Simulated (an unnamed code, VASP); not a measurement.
# GaCuSe2 in two plane-wave programs, part 2 of 2

Wanted: the spread between two codes on one cell, functional and k mesh. The cell is taken from a series of runs on this material, whose earlier steps may have relaxed, scaled, displaced or heated it; both programs get it as it stands.

VASP 6.6.1 and the unnamed code.

So far: The starting structure; the unnamed code: G0W0 gap, PBE, DFT+U.

In doubt: one-shot GW on d or f shells is unsure (step 2), so the values of those runs are not to be relied on.

**3. VASP: G0W0 gap, PBE, DFT+U**

Level of this step: G0W0 on PBE+U, no spin polarisation; plane waves and PAW (Ga_d_GW, Cu_sv_GW, Se_GW) (VASP).

The same cell, functional and mesh now go to VASP, with its own data sets.

Lines of VASP's logs that name or quote its potential files are left out.

The run reads the wave functions of an earlier VASP run, which isn't shown here.

Input file INCAR:

```
SYSTEM = GaCuSe2
PREC = Accurate
ENCUT = 500
ISMEAR = 0
SIGMA = 0.01
LREAL = .FALSE.
GGA = PE
NBANDS = 784
LASPH = .TRUE.
LMAXMIX = 4
ALGO = EVGW0
NELMGW = 1
ENCUTGW = 150
NOMEGA = 64
PRECFOCK = Fast
NBANDSGW = 64
LWAVE = .FALSE.
LCHARG = .FALSE.
```

Input file POSCAR:

```
GaCuSe2
1.0
   -2.8095500000      2.8095500000      5.5130000000
    2.8095500000     -2.8095500000      5.5130000000
    2.8095500000      2.8095500000     -5.5130000000
Ga Cu Se
2 2 4
Direct
    0.5000000000      0.5000000000      0.0000000000
    0.2500000000      0.7500000000      0.5000000000
    0.0000000000      0.0000000000      0.0000000000
    0.7500000000      0.2500000000      0.5000000000
    0.3750000000      0.3756200000      0.5006200000
    0.6243800000      0.1250000000      0.9993800000
    0.8750000000      0.8743800000      0.4993800000
    0.1256200000      0.6250000000      0.0006200000
```

Input file KPOINTS:

```
Automatic mesh
0
Gamma
4 4 4
0 0 0
```

Potentials, in the order of the species: Ga_d_GW, Cu_sv_GW and Se_GW (PBE family, release 64).

On the command line:

```console
> mpirun -np 16 vasp_std
```

Numbers of over 12 decimals in the logs are rounded to 6 here.

What it wrote:

```text
[banner, memory and clock lines left out]
running   16 mpi-ranks, on    1 nodes
 distrk:  each k-point on   16 cores,    1 groups
 distr:  one band on    1 cores,   16 groups

 POSCAR found type information on POSCAR GaCuSe
 POSCAR found :  3 types and       8 ions
|                                                                             |
|           W    W    AA    RRRRR   N    N  II  N    N   GGGG   !!!           |
|           W    W   A  A   R    R  NN   N  II  NN   N  G    G  !!!           |
|           W    W  A    A  R    R  N N  N  II  N N  N  G       !!!           |
|           W WW W  AAAAAA  RRRRR   N  N N  II  N  N N  G  GGG   !            |
|           WW  WW  A    A  R   R   N   NN  II  N   NN  G    G                |
|           W    W  A    A  R    R  N    N  II  N    N   GGGG   !!!           |
|                                                                             |
|     For optimal performance we recommend to set                             |
|       NCORE = 2 up to number-of-cores-per-socket                            |
|     NCORE specifies how many cores store one orbital (NPAR=cpu/NCORE).      |
|     This setting can greatly improve the performance of VASP for DFT.       |
|     The default, NCORE=1 might be grossly inefficient on modern             |
|     multi-core architectures or massively parallel machines. Do your [...]  |
|     Unfortunately you need to use the default for GW and RPA                |
|     calculations (for HF NCORE is supported but not extensively tested      |
|     yet).                                                                   |
|                                                                             |

|                                                                             |
|           W    W    AA    RRRRR   N    N  II  N    N   GGGG   !!!           |
|           W    W   A  A   R    R  NN   N  II  NN   N  G    G  !!!           |
|           W    W  A    A  R    R  N N  N  II  N N  N  G       !!!           |
|           W WW W  AAAAAA  RRRRR   N  N N  II  N  N N  G  GGG   !            |
|           WW  WW  A    A  R   R   N   NN  II  N   NN  G    G                |
|           W    W  A    A  R    R  N    N  II  N    N   GGGG   !!!           |
|                                                                             |
|     The default for ENCUTGWSOFT is different in this version of VASP.       |
|     please manually set ENCUTGWSOFT =150 in the INCAR file.                 |
|                                                                             |

 LDA part: xc-table for (Slater+PW92), standard interpolation
 found WAVECAR, reading the header
 POSCAR, INCAR and KPOINTS ok, starting setup
 FFT: planning ... GRIDC
 FFT: planning ... GRID_SOFT
 FFT: planning ... GRID
 reading WAVECAR
 the WAVECAR file was read successfully
 initial charge from wavefunction

 The Fermi energy was updated, please check that it is located mid-gap
 values below the HOMO (VB) or above the LUMO (CB) will cause erroneous energies
 E-fermi :   4.0419

 calculate exact exchange contribution
 the WAVEDER file was read successfully
|                                                                             |
|           W    W    AA    RRRRR   N    N  II  N    N   GGGG   !!!           |
|           W    W   A  A   R    R  NN   N  II  NN   N  G    G  !!!           |
|           W    W  A    A  R    R  N N  N  II  N N  N  G       !!!           |
|           W WW W  AAAAAA  RRRRR   N  N N  II  N  N N  G  GGG   !            |
|           WW  WW  A    A  R   R   N   NN  II  N   NN  G    G                |
|           W    W  A    A  R    R  N    N  II  N    N   GGGG   !!!           |
|                                                                             |
|     Automatic setting of frequency mesh for GW failed. Frequency mesh       |
|     properly not suitable for determining QP energies. Consider             |
|     increasing number of kpoints.                                           |
|                                                                             |

energies w=
    0.000    0.000    1.208    0.000    2.413    0.000    3.612    0.000
    4.805    0.000    5.987    0.000    7.158    0.000    8.316    0.000
    9.460    0.000   10.590    0.000   11.704    0.000   12.803    0.000
   13.887    0.000   14.957    0.000   16.013    0.000   17.057    0.000
   18.090    0.000   19.114    0.000   20.129    0.000   21.138    0.000
   22.142    0.000   23.143    0.000   24.144    0.000   25.147    0.000
   26.153    0.000   27.166    0.000   28.188    0.000   29.221    0.000
   30.268    0.000   31.333    0.000   32.419    0.000   33.530    0.000
   34.669    0.000   35.841    0.000   37.051    0.000   38.304    0.000
   39.605    0.000   40.963    0.000   42.384    0.000   43.878    0.000
   45.453    0.000   47.122    0.000   48.897    0.000   50.795    0.000
   52.832    0.000   55.032    0.000   57.420    0.000   60.026    0.000
   62.888    0.000   66.052    0.000   69.576    0.000   73.530    0.000
   78.005    0.000   83.120    0.000   89.026    0.000   95.930    0.000
  104.111    0.000  113.964    0.000  126.058    0.000  141.252    0.000
  160.898    0.000  187.260    0.000  224.442    0.000  280.723    0.000
 responsefunction array rank=     736
 LDA part: xc-table for (Slater+PW92), standard interpolation

 allocating   4 responsefunctions rank=   736
 shmem allocating  64 responsefunctions rank=   736
 response function shared by NCSHMEM nodes    1
 Doing            4  frequencies on each core in blocks of           64
NQ=   1    0.0000    0.0000    0.0000,
|.........|.........|.........|.........|.........|.........|.........|.........
 performed       5472000 updates of chi_q(r,r)
[... 3 lines left out ...]
 performed      15259000 updates of chi_q(r,r)
 total number of BLAS operations      64749.34 Gflops
NQ=   3    0.5000    0.0000    0.0000,
|.........|.........|.........|.........|.........|.........|.........|.........
 performed      23340000 updates of chi_q(r,r)
 total number of BLAS operations      99391.04 Gflops
NQ=   4    0.2500    0.2500    0.0000,
|.........|.........|.........|.........|.........|.........|.........|.........
 performed      32324000 updates of chi_q(r,r)
 total number of BLAS operations     137379.91 Gflops
NQ=   5    0.5000    0.2500    0.0000,
|.........|.........|.........|.........|.........|.........|.........|.........
 performed      42914000 updates of chi_q(r,r)
 total number of BLAS operations     181788.97 Gflops
NQ=   6   -0.2500    0.2500    0.0000,
|.........|.........|.........|.........|.........|.........|.........|.........
 performed      51095000 updates of chi_q(r,r)
 total number of BLAS operations     215720.37 Gflops
NQ=   7    0.5000    0.5000    0.0000,
|.........|.........|.........|.........|.........|.........|.........|.........
 performed      57570000 updates of chi_q(r,r)
 total number of BLAS operations     242279.13 Gflops
NQ=   8    0.2500    0.2500    0.2500,
|.........|.........|.........|.........|.........|.........|.........|.........
 performed      63343000 updates of chi_q(r,r)
 total number of BLAS operations     266488.98 Gflops
NQ=   9   -0.2500    0.2500    0.2500,
|.........|.........|.........|.........|.........|.........|.........|.........
 performed      71524000 updates of chi_q(r,r)
 total number of BLAS operations     300609.15 Gflops
NQ=  10    0.5000    0.5000    0.2500,
|.........|.........|.........|.........|.........|.........|.........|.........
 performed      79705000 updates of chi_q(r,r)
 total number of BLAS operations     335108.42 Gflops
NQ=  11   -0.2500    0.5000    0.2500,
|.........|.........|.........|.........|.........|.........|.........|.........
 performed      89492000 updates of chi_q(r,r)
 total number of BLAS operations     376605.71 Gflops
NQ=  12   -0.2500   -0.2500    0.2500,
|.........|.........|.........|.........|.........|.........|.........|.........
 performed      96068000 updates of chi_q(r,r)
 total number of BLAS operations     404411.11 Gflops
NQ=  13    0.5000    0.5000    0.5000,
|.........|.........|.........|.........|.........|.........|.........|.........
 performed     101540000 updates of chi_q(r,r)
 total number of BLAS operations     428125.50 Gflops
 resolving degeneracies of screened two electron integrals

 calculate QP shifts <psi_nk| G(iteration)W_0 |psi_nk>: iteration 1
 entering main loop
```

Hardware: 16 MPI ranks of AMD EPYC 9R45 (Zen 5), shared host.

OUTCAR, selected parts (step 3):

```text
ion  position               nearest neighbor table
   1  0.500  0.500  0.000-   7 2.42   8 2.42   5 2.42   6 2.42
   2  0.250  0.750  0.500-   5 2.42   6 2.42   8 2.42   7 2.42
   3  0.000  0.000  0.000-   6 2.42   8 2.42   7 2.42   5 2.42
   4  0.750  0.250  0.500-   5 2.42   7 2.42   6 2.42   8 2.42
   5  0.375  0.376  0.501-   2 2.42   1 2.42   4 2.42   3 2.42
   6  0.624  0.125  0.999-   2 2.42   1 2.42   4 2.42   3 2.42
   7  0.875  0.874  0.499-   1 2.42   2 2.42   3 2.42   4 2.42
   8  0.126  0.625  0.001-   1 2.42   2 2.42   3 2.42   4 2.42

  LATTYP: Found a body centered tetragonal cell.
 ALAT       =     5.6191000000
 C/A-ratio  =     1.9622359453

 Subroutine GETGRP returns: Found  8 space group operations
 (whereof  4 operations were pure point group operations)

The static configuration has the point symmetry S_4 .
 The point group associated with its full space group is D_2d.

 Found     13 irreducible k-points:

   k-points           NKPTS =     13   k-points in BZ     NKDIM =     64   number of bands    NBANDS=    784

   dimension x,y,z NGX =    50 NGY =   50 NGZ =   50
   dimension x,y,z NGXF=   100 NGYF=  100 NGZF=  100

   ENCUT  =  500.0 eV  36.75 Ry    6.06 a.u.  12.39 12.39 12.39*2*pi/ulx,y,z

   NELECT =      88.0000    total number of electrons

  energy-cutoff  :      500.00
  volume of cell :      174.07
      direct lattice vectors                 reciprocal lattice vectors
    -2.809550000  2.809550000  5.513000000     0.000000000  0.177964443  0.090694722
     2.809550000 -2.809550000  5.513000000     0.177964443  0.000000000  0.090694722
     2.809550000  2.809550000 -5.513000000     0.177964443  0.177964443  0.000000000

 k-points in reciprocal lattice and weights: Automatic mesh
   0.00000000  0.00000000  0.00000000       0.016
   0.25000000  0.00000000  0.00000000       0.125
   0.50000000  0.00000000  0.00000000       0.062
   0.25000000  0.25000000  0.00000000       0.125
   0.50000000  0.25000000  0.00000000       0.250
  -0.25000000  0.25000000  0.00000000       0.062
   0.50000000  0.50000000  0.00000000       0.031
   0.25000000  0.25000000  0.25000000       0.031
  -0.25000000  0.25000000  0.25000000       0.062
   0.50000000  0.50000000  0.25000000       0.062
  -0.25000000  0.50000000  0.25000000       0.125
  -0.25000000 -0.25000000  0.25000000       0.031
   0.50000000  0.50000000  0.50000000       0.016

 E-fermi :   4.0419

 QP shifts <psi_nk| G(iteration)W_0 |psi_nk>: iteration 1
 for sc-GW calculations column KS-energies equals QP-energies in previous step
 and V_xc(KS)=  KS-energies - (<T + V_ion + V_H > + <T+V_H+V_ion>^1  + <V_x>^1)
 k-point   1 :       0.0000    0.0000    0.0000
  band No.  KS-energies  QP-energies   sigma(KS)   V_xc(KS)     V^pw_x(r,r')   Z            occupation Imag(sigma)
    ...
     41       2.3898       1.6787     -28.3311     -27.3006     -35.6165       0.6901       2.0000       0.9003
     42       3.6844       3.1943     -22.1720     -21.5074     -26.2289       0.7375       2.0000       0.5114
     43       3.6844       3.1943     -22.1720     -21.5074     -26.2289       0.7375       2.0000       0.5114
     44       3.8282       3.3036     -22.5140     -21.8020     -26.6753       0.7368       2.0000       0.5172
     45       4.2556       4.6719     -10.8523     -11.3720      -7.5876       0.8009       0.0000      -0.2696
     46       5.7173       6.1080     -10.5036     -10.9925      -7.3832       0.7992       0.0000      -0.3285
     47       6.1864       6.6948     -12.3816     -13.0251      -9.2591       0.7901       0.0000      -0.3360
     48       7.9406       8.4212     -10.3644     -10.9700      -6.2789       0.7937       0.0000      -0.4671
    ...

 k-point   2 :       0.2500    0.0000    0.0000
  band No.  KS-energies  QP-energies   sigma(KS)   V_xc(KS)     V^pw_x(r,r')   Z            occupation Imag(sigma)
    ...
     41       2.4875       1.7942     -26.6505     -25.6611     -33.2071       0.7008       2.0000       0.8278
     42       2.8684       2.2562     -25.3411     -24.4800     -31.0769       0.7110       2.0000       0.7224
     43       3.2648       2.6738     -22.8217     -22.0114     -27.4340       0.7295       2.0000       0.5898
     44       3.6279       3.0416     -22.6313     -21.8318     -27.0081       0.7334       2.0000       0.5490
     45       5.5900       6.0412     -12.1347     -12.7057      -9.0267       0.7904       0.0000      -0.2976
     46       6.4977       7.0269     -11.6871     -12.3558      -8.3041       0.7914       0.0000      -0.3684
     47       6.6638       7.1106     -10.5880     -11.1482      -7.1481       0.7975       0.0000      -0.3767
     48       7.2291       7.7385     -10.7175     -11.3571      -6.9512       0.7966       0.0000      -0.4061
    ...

 k-point   3 :       0.5000    0.0000    0.0000
  band No.  KS-energies  QP-energies   sigma(KS)   V_xc(KS)     V^pw_x(r,r')   Z            occupation Imag(sigma)
    ...
     41       2.5737       1.9062     -27.4796     -26.5222     -34.2675       0.6971       2.0000       0.8451
     42       2.7208       2.0182     -25.6263     -24.6324     -31.7766       0.7068       2.0000       0.7785
     43       2.8302       2.1307     -25.1880     -24.2038     -31.0402       0.7106       2.0000       0.7411
     44       3.3698       2.6911     -23.0886     -22.1565     -27.8846       0.7281       2.0000       0.6071
     45       6.1755       6.7709     -11.7949     -12.5493      -8.2618       0.7892       0.0000      -0.3638
     46       6.5061       7.1401     -11.1882     -11.9887      -7.4978       0.7919       0.0000      -0.3919
     47       7.1503       7.5813      -9.7616     -10.3015      -5.8224       0.7983       0.0000      -0.4242
     48       8.0040       8.6153     -10.6700     -11.4406      -6.4447       0.7933       0.0000      -0.4732
    ...

 k-point   4 :       0.2500    0.2500    0.0000
  band No.  KS-energies  QP-energies   sigma(KS)   V_xc(KS)     V^pw_x(r,r')   Z            occupation Imag(sigma)
    ...
     41       2.5939       1.8814     -25.5620     -24.5545     -31.7508       0.7073       2.0000       0.7984
     42       2.8309       2.1207     -25.2602     -24.2598     -31.1694       0.7099       2.0000       0.7445
     43       3.4272       2.8103     -22.9830     -22.1375     -27.5822       0.7297       2.0000       0.5779
     44       3.4731       2.8474     -22.9092     -22.0528     -27.4999       0.7307       2.0000       0.5786
     45       5.3636       5.8119     -11.1912     -11.7552      -7.8351       0.7947       0.0000      -0.3156
     46       6.0634       6.5689     -11.8465     -12.4856      -8.6230       0.7910       0.0000      -0.3420
     47       6.7028       7.1803     -10.1903     -10.7875      -6.4788       0.7996       0.0000      -0.3852
     48       6.8668       7.3379     -10.0461     -10.6349      -6.3255       0.8002       0.0000      -0.3896
    ...

[... 4 further parts left out ...]
```

**4. Comparison**

Known differences besides the potentials themselves: U acts on the PAW sphere in VASP and on atomic orbitals in the unnamed code, so only states and trends compare; fixed occupations in the unnamed code, narrow Gaussian smearing in VASP; the data sets hold 128 valence electrons in the unnamed code (on its PAW soft_1 files) and 88 in VASP; the cutoff is 420 eV in the unnamed code and 500 eV in VASP; the unnamed code integrates over frequency by contour deformation, VASP on a grid of NOMEGA points; the unnamed code's G0W0 levels solve the quasiparticle equation, VASP's are linearised. Total energies have different zeros and are not compared.

The two programs side by side:

```tsv
quantity	unnamed code	VASP	difference
G0W0 gap on the mesh (eV)	0.71	1.37	-0.66
Kohn-Sham gap under it (eV)	0.24	0.43	-0.19
```

VASP's log warns that its frequency grid doesn't suit quasiparticle energies on this mesh.

**5. What came out**

```json
{
 "difference in G0W0 gap on the mesh (G0W0 gap, PBE, DFT+U)": "-0.66 eV"
}
```

What this shows: The difference in G0W0 gap on the mesh is -0.66 eV (G0W0 gap, PBE, DFT+U). The data sets hold unlike numbers of valence electrons (128 in the unnamed code and 88 in VASP), so part of the differences comes from the potentials. Part of the difference in the G0W0 gap can come from VASP's linearised levels. How closely two codes agree says nothing of how well the functional describes the real material.

**Correction: the frequency grid was too coarse**

Before these numbers are used, one warning in the log of VASP's run of step 3 needs an answer:

```text
 -----------------------------------------------------------------------------
|                                                                             |
|           W    W    AA    RRRRR   N    N  II  N    N   GGGG   !!!           |
|           W    W   A  A   R    R  NN   N  II  NN   N  G    G  !!!           |
|           W    W  A    A  R    R  N N  N  II  N N  N  G       !!!           |
|           W WW W  AAAAAA  RRRRR   N  N N  II  N  N N  G  GGG   !            |
|           WW  WW  A    A  R   R   N   NN  II  N   NN  G    G                |
|           W    W  A    A  R    R  N    N  II  N    N   GGGG   !!!           |
|                                                                             |
|     Automatic setting of frequency mesh for GW failed. Frequency mesh       |
|     properly not suitable for determining QP energies. Consider             |
|     increasing number of kpoints.                                           |
|                                                                             |
 -----------------------------------------------------------------------------
```

NOMEGA = 64 has to cover frequencies up to 281 eV, and near 10 eV its points are 1.13 eV apart. Its first step, 1.21 eV, is too large beside a starting gap of 0.43 eV. The warning suggests more k points, but the grid itself can be refined on the same mesh. A coarse grid also brings a wide broadening, because the default CSHIFT goes as OMEGAMAX/NOMEGA, and that shifts the quasiparticle levels.

The cure is more frequencies, with the end of the grid's dense part (OMEGAMAX) set by hand. CSHIFT is fixed as well, or the broadening would change with every grid. After a fresh ground state and empty bands, the GW step runs with these changes:

```diff
-NOMEGA = 64
+NOMEGA = 384
+MAXMEM = 1400
+OMEGAMAX = 30
+CSHIFT = 0.2
```

MAXMEM only caps each rank's memory. Started by `mpirun -np 28 vasp_std`, it gives these band edges in OUTCAR:

```text
 k-point   1 :       0.0000    0.0000    0.0000
  band No.  KS-energies  QP-energies   sigma(KS)   V_xc(KS)     V^pw_x(r,r')   Z            occupation Imag(sigma)
    ...
     44       3.8281       3.5479     -22.2104     -21.8021     -26.6743       0.6862       2.0000       0.0656
     45       4.2556       4.4858     -11.0675     -11.3719      -7.5875       0.7559       0.0000      -0.0500
```

All runs of the test:

| run | NOMEGA | OMEGAMAX (eV) | CSHIFT (eV) | spacing near 10 eV (eV) | grid warning | gap (eV) |
| --- | --- | --- | --- | --- | --- | --- |
| first run | 64 | default | default | 1.13 | yes | 1.368 |
| the same again | 64 | default | default | 1.13 | yes | 1.368 |
| test | 192 | 30 | 0.4 | 0.16 | no | 1.000 |
| test | 192 | 30 | 0.2 | 0.16 | no | 0.942 |
| rerun | 384 | 30 | 0.2 | 0.15 | no | 0.938 |
| test | 384 | 30 | 0.1 | 0.15 | no | 0.909 |

Doubling the grid from 192 to 384 points moves the gap by 4 meV, and the warning is gone. By the logs the larger grid is hardly any finer near 10 eV, so it doesn't test the spacing there. Halving the broadening from 0.4 to 0.2 eV moves it by 57 meV, and halving it again by 29 meV. So the frequency integration is still uncertain by about 0.07 eV. Differences are taken before rounding. The first run was on 16 MPI ranks of AMD EPYC 9R45 (Zen 5), shared host. The new runs used another build of VASP 6.6.1, on 28 MPI ranks of AMD EPYC (Zen 4) in a virtual machine, shared host.

The quasiparticle gap on this mesh is 0.94 eV, not 1.37 eV: the first grid put it 0.43 eV (46 %) too high. The GW correction to the starting gap is +0.51 eV in place of +0.94 eV. Anything else that rests on VASP's first quasiparticle levels still carries the first grid's error. The reruns keep the bands, response cutoff and k mesh of the first, so they say nothing about convergence in those.

Beside the unnamed code, whose run is unchanged:

| quantity (eV) | unnamed code | VASP, first | VASP, rerun | difference, first | difference, rerun |
| --- | --- | --- | --- | --- | --- |
| G0W0 gap | 0.71 | 1.37 | 0.94 | -0.66 | -0.23 |

The two programs' G0W0 gaps were 0.66 eV apart, and now are 0.23 eV apart. Most of the first difference came from VASP's frequency grid.

[Lines on the potential files, build, host, timing and source positions are cut from VASP's logs without a mark.]

[Logs are printed without paths, hosts, clocks, repeated set-up lines and the standing remarks that a program may print on its own settings, such as how far it seeks lower states.]

[Hosts, paths, dates, database ids (printed as entryN), source tags and the programs' standing remarks are cut or masked in the printed files.]
